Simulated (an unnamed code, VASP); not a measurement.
**Two plane-wave programs on IrPt3C**

File INCAR:

```
SYSTEM = IrPt3C
  ALGO = Normal
  EDIFF = 1E-6
  EDIFFG = -0.01
  ENCUT = 600
  GGA = PE
  IBRION = 2
  ISIF = 3
  ISMEAR = 0
  LASPH = .True.
  LCHARG = .False.
  LREAL = .False.
  LWAVE = .False.
  NELM = 100
  NSW = 100
  PREC = Accurate
  SIGMA = 0.1
```

File KPOINTS:

```
k-points
0
Gamma
  8 8 8
  0 0 0
```

File POSCAR:

```
IrPt3C
1.0
    4.8119415751      0.0000000000      0.0000000000
    0.0000000000      4.8119415751      0.0000000000
    0.0000000000      0.0000000000      4.8119415751
Ir Pt C
1 3 1
Direct
    0.0000000000      0.0000000000      0.0000000000
    0.5000000000      0.0000000000      0.0000000000
    0.0000000000      0.5000000000      0.0000000000
    0.0000000000      0.0000000000      0.5000000000
    0.5000000000      0.5000000000      0.5000000000
```

Input for the unnamed code:

```yaml
crystal:
  lattice:
    - [4.8119415751, 0.0, 0.0]
    - [0.0, 4.8119415751, 0.0]
    - [0.0, 0.0, 4.8119415751]
  atoms:
    - { symbol: Ir, position: [0.0, 0.0, 0.0] }
    - { symbol: Pt, position: [0.5, 0.0, 0.0] }
    - { symbol: Pt, position: [0.0, 0.5, 0.0] }
    - { symbol: Pt, position: [0.0, 0.0, 0.5] }
    - { symbol: C, position: [0.5, 0.5, 0.5] }
basis:
  ecutwfc: 420
kpoints:
  mp_grid: { grid: [8, 8, 8] }
hamiltonian:
  xc: pbe
scf:
  occupations: { method: gaussian, width: 0.1 }
output:
  forces: true
  stress: true
  eigenvalues: true
relax:
  adjacent_minimum: "off"
  f_tol: 0.01
  max_steps: 80
  cell: { stress_tol: 0.05 }
```

Change from the starting cell: species swapped into the EuH3Pd type (Pm-3m, No. 221).

Alike in both runs: task relaxation of cell and atoms; functional PBE; k mesh 8 × 8 × 8; occupations gaussian, width 0.1 eV; no spin polarisation.

|  | VASP | unnamed code |
| --- | --- | --- |
| version | VASP 6.6.1 | unnamed code |
| potentials or method | VASP PAW PBE potentials, release 64 (Ir, Pt, C), cutoff 600 eV | scalar-relativistic, plane waves, PAW |
| valence electrons in the cell | 43 | 75 |

```csv
,VASP,unnamed code,unnamed code less VASP
"gap on the k mesh at the Fermi level, each at its own relaxed structure (eV)",none,none,-
relaxed volume (Å³/atom),22.28,22.32,+0.036
relaxed length of the cell vector where the two differ most in proportion (Å),4.812,4.815,+0.0026
```

A gap of «none» marks a metal or a gap that the smearing closes. VASP's potentials hold 43 valence electrons a cell and the unnamed code's 75, so a difference there can come from the potentials and not from the codes.

Spin-orbit coupling is off throughout. Noted on VASP's run: the relaxation stopped at its first step, so nothing moved; too few bands were computed for a metal, which may touch its energy and stress.

Time and hardware:

- unnamed code: 73 s of wall time on 1 thread of an Arm Neoverse N1, started by `dft run input.yaml --threads 1 --pin off --max-ram 2048MiB --backend cpu --events-out ev --progress --plain --runs-dir out`.

Each time is that of a single run on a shared host, so it is rough. The unnamed code's time covers its whole relaxation, of 4 steps. The unnamed code was a development build.

Checking the settings:

The output of the VASP run above holds a warning:

```
Your highest band is occupied at some k-points! Unless you are
performing a calculation for an insulator or semiconductor, without
unoccupied bands, you have included TOO FEW BANDS!! Please increase
the parameter NBANDS in file INCAR to ensure that the highest band
is unoccupied at all k-points. It is always recommended to include
a few unoccupied bands to accelerate the convergence of
molecular-dynamics runs (even for insulators or semiconductors),
since the presence of unoccupied bands improves wavefunction
prediction and helps to suppress 'band-crossings'.
```

With 25 bands the highest one wasn't always empty. A run without an empty band can't tell whether further states should be occupied, and if they should, its results are off.

The run was repeated with this line in the INCAR, and nothing else changed:

```
NBANDS = 35
```

The warning no longer appears.

|  | first run | second run |
| --- | --- | --- |
| relaxed volume per atom (Å³) | 22.28 | 22.28 |
| relaxed length of the first cell vector (Å) | 4.812 | 4.812 |

Neither relaxation moved away from the input cell, so their agreement says little.

Both runs used VASP 6.6.1, the later one in a build with local bug fixes.
